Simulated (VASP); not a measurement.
# InSb5 (P4/mmm) in VASP: a series of runs

InSb5 is run at these levels: PBE; tasks: relaxation of cell and atoms, single point.

All numbers are computed with VASP 6.6.1; they aren't measurements. Logs are shortened: lines on timing, memory, paths and dates and some standing lists are left out, and cuts for length are marked.

### Step 1. The cell of the first run

It takes space group P4/mmm (No. 123, tetragonal). Conventional cell: a = 3.377 Å, b = 3.377 Å, c = 14.503 Å, α = 90.00°, β = 90.00°, γ = 90.00°. In (site symmetry 4/mmm) has 4 In at 3.38 Å and 8 Sb at 3.46 Å within 4.4 Å. Sb (site symmetry 4mm) has 12 Sb at 3.36 to 3.38 Å within 4.4 Å. Within 4.4 Å of Sb (site symmetry 4mm) lie 8 Sb at 3.36 to 3.38 Å and 4 In at 3.46 Å. Within 4.4 Å of Sb (site symmetry 4/mmm) lie 12 Sb at 3.37 to 3.38 Å.

The cell was built from a structure type or drawn by symmetry, and may not be a known phase.

### Step 2. Relaxation of cell and atoms, PBE

INCAR reads:

```
ALGO = Normal
EDIFF = 1E-7
EDIFFG = -0.01
ENCUT = 600
GGA = PE
IBRION = 2
ISIF = 3
ISMEAR = 0
LASPH = True
LCHARG = False
LREAL = False
LWAVE = False
NELM = 80
NSW = 100
PREC = Accurate
SIGMA = 0.1
```

KPOINTS reads:

```
k-points
0
Gamma
  12 12 4
```

POSCAR reads:

```
InSb5
1.0
    3.3769822534      0.0000000000      0.0000000000
    0.0000000000      3.3769822534      0.0000000000
    0.0000000000      0.0000000000     14.5034454857
In Sb
1 5
Direct
    0.5000000000      0.5000000000      0.0000000000
    0.5000000000      0.5000000000      0.3364254174
    0.5000000000      0.5000000000      0.6635745826
    0.0000000000      0.0000000000      0.1730227093
    0.0000000000      0.0000000000      0.8269772907
    0.0000000000      0.0000000000      0.5000000000
```

Potentials or basis: VASP PAW PBE potentials, release 64 (In_d, Sb).

Launch:

```
> cat potpaw_PBE.64/In_d/POTCAR potpaw_PBE.64/Sb/POTCAR > POTCAR
> mpirun -np 1 vasp_std > vasp.out
```

OUTCAR:

```text
EDIFF = 1E-7
   EDIFFG = -0.01
   ENCUT = 600
   GGA = PE
   IBRION = 2
   ISIF = 3
   ISMEAR = 0
   LASPH = True
   LREAL = False
   NELM = 80
   NSW = 100
   PREC = Accurate

 ion  position               nearest neighbor table
   1  0.500  0.500  0.000-   4 3.46   5 3.46   4 3.46   5 3.46   4 3.46   5 3.46   4 3.46   5 3.46

   2  0.500  0.500  0.336-   4 3.36   4 3.36   4 3.36   4 3.36   6 3.37   6 3.37   6 3.37   6 3.37

   3  0.500  0.500  0.664-   5 3.36   5 3.36   5 3.36   5 3.36   6 3.37   6 3.37   6 3.37   6 3.37

   4  0.000  0.000  0.173-   2 3.36   2 3.36   2 3.36   2 3.36   1 3.46   1 3.46   1 3.46   1 3.46

   5  0.000  0.000  0.827-   3 3.36   3 3.36   3 3.36   3 3.36   1 3.46   1 3.46   1 3.46   1 3.46

   6  0.000  0.000  0.500-   2 3.37   3 3.37   2 3.37   3 3.37   2 3.37   3 3.37   2 3.37   3 3.37

  LATTYP: Found a simple tetragonal cell.
 ALAT       =     3.3769822534
 C/A-ratio  =     4.2947947005

  Lattice vectors:

 A1 = (   3.3769822534,   0.0000000000,   0.0000000000)
 A2 = (   0.0000000000,   3.3769822534,   0.0000000000)
 A3 = (   0.0000000000,   0.0000000000,  14.5034454857)

Analysis of symmetry for initial positions (statically):
=====================================================================
 Subroutine PRICEL returns:
 Original cell was already a primitive cell.

 Routine SETGRP: Setting up the symmetry group for a
 simple tetragonal supercell.

 Subroutine GETGRP returns: Found 16 space group operations
 (whereof 16 operations were pure point group operations)
 out of a pool of 16 trial point group operations.

The static configuration has the point symmetry D_4h.

Analysis of symmetry for dynamics (positions and initial velocities):
=====================================================================
 Subroutine PRICEL returns:
 Original cell was already a primitive cell.

 Routine SETGRP: Setting up the symmetry group for a
 simple tetragonal supercell.

 Subroutine GETGRP returns: Found 16 space group operations
 (whereof 16 operations were pure point group operations)
 out of a pool of 16 trial point group operations.

The dynamic configuration has the point symmetry D_4h.

 Subroutine INISYM returns: Found 16 space group operations
 (whereof 16 operations are pure point group operations),
 and found     1 'primitive' translations

----------------------------------------------------------------------------------------

                                     Primitive cell

  volume of cell :     165.3974

  direct lattice vectors                    reciprocal lattice vectors
     3.376982253  0.000000000  0.000000000     0.296122373  0.000000000  0.000000000
     0.000000000  3.376982253  0.000000000     0.000000000  0.296122373  0.000000000
     0.000000000  0.000000000 14.503445486     0.000000000  0.000000000  0.068949134

[... 114 lines left out ...]
  Thomas-Fermi vector in A             =   2.135177
   LORBIT       =      0    0 simple, 1 ext, 2 COOP (PROOUT), +10 PAW based schemes
   GGA     = PE    functional components
   LHFCALC =     F    Hartree Fock is set to
   AEXX    =    0.0000 exact exchange contribution
   IVDW    =     0    specifies the selected vdW correction
   LEPSILON=     F    determine dielectric tensor
   LRPA    =     F    only Hartree local field effects (RPA)
 conjugate gradient relaxation of ions
 non-spin polarized calculation
 Gauss-broadening in eV      SIGMA  =   0.10
  energy-cutoff  :      600.00
  volume of cell :      165.40
 maximum number of plane-waves:      5560
 NGX is ok and might be reduce to    28
   NGX = 13   NGY = 13   NGZ = 57

--------------------------------------- Ionic step        1  -------------------------------------------

 number of electron      37.9999994 magnetization

 Free energy of the ion-electron system (eV)
  ---------------------------------------------------
  ext. energy  EPLUGINS =         0.00000000
  ---------------------------------------------------
  free energy    TOTEN  =       -21.72330825 eV

  energy without entropy =      -21.70193567  energy(sigma->0) =      -21.71262196

------------------------ aborting loop because EDIFF is reached ----------------------------------------

  FORCE on cell =-STRESS in cart. coord.  units (eV):
  Direction    XX          YY          ZZ          XY          YZ          ZX
  --------------------------------------------------------------------------------------
  -------------------------------------------------------------------------------------
  Total        0.2338055      0.2338055      0.4143817      0.0000000      0.0000000      0.0000000
  in kB        2.2648345      2.2648345      4.0140470      0.0000000      0.0000000      0.0000000
  external PRESSURE =       2.8479053 kB  Pullay stress =       0.0000000 kB
[... 101 lines left out ...]
  FREE ENERGIE OF THE ION-ELECTRON SYSTEM (eV)
  ---------------------------------------------------
  free  energy   TOTEN  =       -21.7243570768 eV

  energy  without entropy=      -21.7026444724  energy(sigma->0) =      -21.71350077

 E-fermi :   7.7701     XC(G=0): -10.0028

 val. band max:        7.7403510449   @ k =   0.1667   0.1667   0.0000
 cond. band min:       7.7733808565   @ k =   0.5000   0.4167   0.5000
 fundamental gap:      0.0330298117
 Fermi energy:         7.7701205907

 k-point     1 :       0.0000    0.0000    0.0000
  band No.  band energies     occupation
      1      -7.0428      2.00000
      2      -6.8408      2.00000
      3      -6.5893      2.00000
      4      -6.5893      2.00000
      5      -6.5058      2.00000
      6      -4.9330      2.00000
[... 613 lines left out ...]
     22       7.1015      2.00000
     23       7.6814      1.79027

 [... further k-points ...]

[... ionic steps 4 to 36 ...]

--------------------------------------- Ionic step       37  -------------------------------------------

 number of electron      38.0000011 magnetization

------------------------ aborting loop because EDIFF is reached ----------------------------------------
[... 75 lines left out ...]
--------------------------------------- Ionic step       39  -------------------------------------------

 number of electron      38.0000011 magnetization

 Free energy of the ion-electron system (eV)
  ---------------------------------------------------
  ext. energy  EPLUGINS =         0.00000000
  ---------------------------------------------------
  free energy    TOTEN  =       -21.85534310 eV

  energy without entropy =      -21.83755657  energy(sigma->0) =      -21.84644984

 E-fermi :   7.7179     XC(G=0):  -9.9827

 val. band max:        7.7027095448   @ k =   0.1667   0.1667   0.0000
 cond. band min:       7.7189958396   @ k =   0.3333   0.2500   0.2500
 fundamental gap:      0.0162862948
 Fermi energy:         7.7179083841

 k-point     1 :       0.0000    0.0000    0.0000
  band No.  band energies     occupation
      1      -7.0976      2.00000
      2      -6.8945      2.00000
      3      -6.6412      2.00000
      4      -6.6412      2.00000
      5      -6.5576      2.00000
      6      -4.9801      2.00000
[... 648 lines left out ...]
  FREE ENERGIE OF THE ION-ELECTRON SYSTEM (eV)
  ---------------------------------------------------
  free  energy   TOTEN  =       -21.8553431006 eV

  energy  without entropy=      -21.8375565706  energy(sigma->0) =      -21.84644984

 reached required accuracy - stopping structural energy minimisation
```

OSZICAR:

```text
N       E                     dE             d eps       ncg     rms          rms(c)
DAV:   1     0.289707490076E+03    0.28971E+03   -0.15792E+04  3864   0.165E+03
DAV:   2     0.682149992534E+01   -0.28289E+03   -0.27866E+03  4319   0.345E+02
DAV:   3    -0.205912033037E+02   -0.27413E+02   -0.26733E+02  4867   0.106E+02
[... 424 lines left out ...]
DAV:   2    -0.218553474108E+02   -0.81545E-04   -0.90031E-04  4809   0.146E-01    0.101E-02
DAV:   3    -0.218553463346E+02    0.10762E-05   -0.70993E-05  5205   0.384E-02    0.728E-03
DAV:   4    -0.218553435279E+02    0.28067E-05   -0.20247E-05  4900   0.219E-02    0.379E-03
DAV:   5    -0.218553431606E+02    0.36731E-06   -0.25984E-06  4406   0.110E-02    0.167E-03
DAV:   6    -0.218553431006E+02    0.59972E-07   -0.22051E-07  3481   0.295E-03
  39 F= -.21855343E+02 E0= -.21846450E+02  d E =-.162037E-03
```

CONTCAR:

```text
InSb5
   1.00000000000000
     3.1615475934348609   -0.0000000000000000    0.0000000000000000
     0.0000000000000000    3.1615475934348609   -0.0000000000000000
    -0.0000000000000000   -0.0000000000000003   16.9304022965513532
  In              Sb
     1     5
Direct
     0.5000000000000000    0.5000000000000000    0.0000000000000000
     0.5000000000000000    0.5000000000000000    0.3418169508394937
     0.5000000000000000    0.5000000000000000    0.6581830491605060
     0.0000000000000000    0.0000000000000000    0.1646157820204573
     0.0000000000000000    0.0000000000000000    0.8353842179795427
     0.0000000000000000    0.0000000000000000    0.5000000000000000

  0.00000000E+00  0.00000000E+00  0.00000000E+00
  0.00000000E+00  0.00000000E+00  0.00000000E+00
  0.00000000E+00  0.00000000E+00  0.00000000E+00
  0.00000000E+00  0.00000000E+00  0.00000000E+00
  0.00000000E+00  0.00000000E+00  0.00000000E+00
  0.00000000E+00  0.00000000E+00  0.00000000E+00
```

Wall time 1.8 h (1 thread of Intel Xeon Platinum 8488C (Sapphire Rapids), shared host); peak memory 0.59 GiB.

What came out:

```yaml
Free_energy: -21.8553 eV
Relaxed_volume: 28.20 Å³/atom
Relaxed_cell: a = 3.162 Å, b = 3.162 Å, c = 16.930 Å, α = 90.00°, β = 90.00°, γ = 90.00°
Space_group_after_relaxing_to_0.1_Å: P4/mmm (No. 123)
Energy_gained_by_relaxing: 22.0 meV/atom
Ionic_steps: 39
Pressure_after_relaxing: 0.0 GPa
Largest_force_after_relaxing: 0.006 eV/Å
```

Forces on the atoms (eV/Å):
```
In   0.000  0.000  0.000
Sb   0.000  0.000  0.006
Sb   0.000  0.000 -0.006
Sb   0.000  0.000  0.003
Sb   0.000  0.000 -0.003
Sb   0.000  0.000  0.000
```

Step by step:
```
step  energy change (eV)  largest force (eV/Å)  pressure (GPa)  volume (Å³)
   1              0.0000                0.0460            0.28       165.40
   2             -0.0010                0.0343           -0.11       166.57
   3             -0.0010                0.0359           -0.05       166.40
   4             -0.0015                0.0346           -0.05       166.38
   5             -0.0028                0.0293           -0.05       166.33
   6             -0.0059                0.0200           -0.04       166.22
   7             -0.0126                0.0882            0.05       165.96
   8             -0.0292                0.1639            0.34       165.30
   9             -0.0717                0.1904            1.55       163.43
  10             -0.0730                0.1873            1.37       163.62
  11             -0.0725                0.1888            1.45       163.53
  12             -0.0726                0.1887            1.46       163.53
  13             -0.0727                0.1885            1.46       163.54
  14             -0.0730                0.1881            1.48       163.55
  15             -0.0734                0.1871            1.51       163.58
  16             -0.0741                0.1856            1.58       163.64
  17             -0.0741                0.1934            1.72       163.75
  18             -0.0743                0.1846            1.66       163.71
  19             -0.0752                0.1847            1.64       163.79
  20             -0.0780                0.1847            1.57       164.06
  21             -0.0833                0.1841            1.42       164.58
  22             -0.0922                0.1817            1.13       165.63
  23             -0.1033                0.1787            0.56       167.74
  24             -0.1021                0.1828           -0.44       171.95
  25             -0.1065                0.1820            0.08       169.69
  26             -0.1073                0.1793            0.07       169.67
  27             -0.1097                0.1710            0.07       169.61
  28             -0.1140                0.1542            0.07       169.49
  29             -0.1212                0.1191            0.06       169.26
  30             -0.1299                0.0477            0.09       168.79
  31             -0.1226                0.0935            0.29       167.85
  32             -0.1311                0.0125            0.13       168.53
  33             -0.1312                0.0203           -0.21       169.75
  34             -0.1315                0.0169           -0.06       169.17
  35             -0.1319                0.0157            0.00       169.19
  36             -0.1319                0.0155            0.00       169.19
  37             -0.1319                0.0155            0.00       169.19
  38             -0.1319                0.0131            0.00       169.20
  39             -0.1320                0.0059            0.00       169.23
```

Final structure:
```
CELL_PARAMETERS angstrom
3.16155 0.00000 0.00000
0.00000 3.16155 0.00000
0.00000 0.00000 16.93040
ATOMIC_POSITIONS crystal
In 0.50000 0.50000 0.00000
Sb 0.50000 0.50000 0.34182
Sb 0.50000 0.50000 0.65818
Sb 0.00000 0.00000 0.16462
Sb 0.00000 0.00000 0.83538
Sb 0.00000 0.00000 0.50000
```

Levels at points of the mesh, in eV from the Fermi level:
```tsv
k point	band 17	band 18	band 19	band 20	band 21	band 22
(0.00, 0.00, 0.00)	2.30	2.30	3.08	3.08	3.43	3.43
(0.50, 0.00, 0.00)	-2.74	-1.43	-1.30	0.68	0.84	1.37
(0.50, 0.50, 0.00)	-2.34	-2.34	-1.54	-1.54	-0.99	-0.33
(0.00, 0.00, 0.50)	2.30	3.02	3.02	3.31	3.58	3.58
(0.50, 0.00, 0.50)	-3.02	-0.85	-0.66	-0.36	0.25	1.95
(0.50, 0.50, 0.50)	-2.55	-2.55	-1.45	-1.45	-0.98	-0.35
```

Caveat: the highest band isn't always empty, so the run may have too few bands; a cell axis changed by over 15 % at a fixed basis, so the end point is rough; spin-orbit coupling is left out, which moves the levels of the heavy elements.

(Part 1 of 2 ends here.)

Checking the settings:

The output of one of the VASP runs behind these results (InSb5, PBE, 12×12×4 mesh) holds a warning:

```
Your highest band is occupied at some k-points! Unless you are
performing a calculation for an insulator or semiconductor, without
unoccupied bands, you have included TOO FEW BANDS!! Please increase
the parameter NBANDS in file INCAR to ensure that the highest band
is unoccupied at all k-points. It is always recommended to include
a few unoccupied bands to accelerate the convergence of
molecular-dynamics runs (even for insulators or semiconductors),
since the presence of unoccupied bands improves wavefunction
prediction and helps to suppress 'band-crossings'.
```

With 23 bands the highest one wasn't always empty. A run without an empty band can't tell whether further states should be occupied, and if they should, its results are off.

So the calculation was run again with this line in the INCAR, and nothing else changed:

```
NBANDS = 33
```

The warning no longer appears.

|  | first run | second run |
| --- | --- | --- |
| energy per atom, σ → 0 (eV) | -3.6411 | -3.6411 |
| relaxed volume per atom (Å³) | 28.20 | 28.21 |
| relaxed length of the first cell vector (Å) | 3.162 | 3.162 |
| relaxed length of the third cell vector (Å) | 16.930 | 16.927 |

Here the values hardly move, which could only be known by checking.

Both runs used VASP 6.6.1, the later one in a build with local bug fixes. The second took 143 min on one core of an Intel Xeon 6975P-C, on a shared host.
